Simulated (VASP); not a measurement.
Runs of VASP 6.6.1 on Al5As. The rows' cells differ; the cell of one of them follows. It takes space group F-43m (No. 216, cubic). The conventional cell has a = 7.034 Å, b = 7.034 Å, c = 7.034 Å, α = 90.00°, β = 90.00°, γ = 90.00°. Al (site symmetry 3m) is surrounded by 6 Al at 2.49 Å. Al (site symmetry -43m) has 12 Al at 2.92 Å and 4 As at 3.05 Å as nearest neighbours. Around As (site symmetry -43m) lie 16 Al at 2.92 to 3.05 Å. The cell was built by a generator and needn't be a form met in nature.

```csv
task,cell,k mesh,cutoff (eV),mesh quality,gap on the mesh (eV),pressure (GPa),relaxed volume (Å³/atom)
single point,"species swapped into the TmCu5 type (F-43m, No. 216)",4 × 4 × 4,520,coarse,none,21.2,-
relaxation of cell and atoms,"relaxed from: species swapped into the TmCu5 type (F-43m, No. 216)",4 × 4 × 4,600,coarse,-,0.0,17.86
single point,"species swapped into the TmCu5 type (F-43m, No. 216)",10 × 10 × 10,520,not flagged,none,0.0,-
relaxation of cell and atoms,"relaxed from: species swapped into the TmCu5 type (F-43m, No. 216)",10 × 10 × 10,600,not flagged,-,0.0,(a)
```

Alike in all rows: level PBE; potentials or basis VASP PAW PBE potentials, release 64 (Al, As); no spin polarisation; smearing gaussian 0.1 eV.

Task: Fill in the values left out.

Result: (a) 17.84.

Caveats: some runs use coarse meshes; the bands computed are all filled at some k points, so no gap is given (some runs); so large a pressure means that the cell lies far from this level's equilibrium, or that cutoff or potentials fall short (some runs); the volume moved by over 15 % at a fixed basis, so the end points are rough (some runs).

A k mesh can miss the band edges, and the runs leave out spin-orbit coupling on As.

A gap of «none» marks a metal or a gap under the smearing width.

Wall times with 6 atoms in the input: PBE single point (2 runs), 10 to 74 s each; PBE cell relaxation (2 runs), 36 s to 2.9 min each. They ran on one MPI rank of Intel Xeon 6975P-C. Launch command: `mpirun -np 1 vasp_std > vasp.out`. This isn't a like-for-like benchmark. The hosts were shared with other jobs.

A second look at the settings:

There is a warning in the output of one of the VASP runs behind these results (Al5As, PBE, 4×4×4 mesh):

```
Your highest band is occupied at some k-points! Unless you are
performing a calculation for an insulator or semiconductor, without
unoccupied bands, you have included TOO FEW BANDS!! Please increase
the parameter NBANDS in file INCAR to ensure that the highest band
is unoccupied at all k-points. It is always recommended to include
a few unoccupied bands to accelerate the convergence of
molecular-dynamics runs (even for insulators or semiconductors),
since the presence of unoccupied bands improves wavefunction
prediction and helps to suppress 'band-crossings'.
```

With 14 bands the highest one wasn't always empty. A run without an empty band can't tell whether further states should be occupied, and if they should, its results are off.

The run was repeated with this line in the INCAR, all else as before:

```
NBANDS = 20
```

The warning no longer appears.

|  | first run | second run |
| --- | --- | --- |
| energy per atom, σ → 0 (eV) | -3.6381 | -3.6403 |
| relaxed volume per atom (Å³) | 17.86 | 17.83 |

With the change the energy per atom falls by 0.0022 eV. As far as this setting goes, the second run's values are the better ones. But the second run ends far from its input cell, whose plane waves it kept, so it should be relaxed again from there. The other settings and the input cell are as before, and weren't tested.

Both runs used VASP 6.6.1, the later one in a build with local bug fixes that don't change this comparison. The second took 35 s on one core of an Intel Xeon 6975P-C, on a shared host.
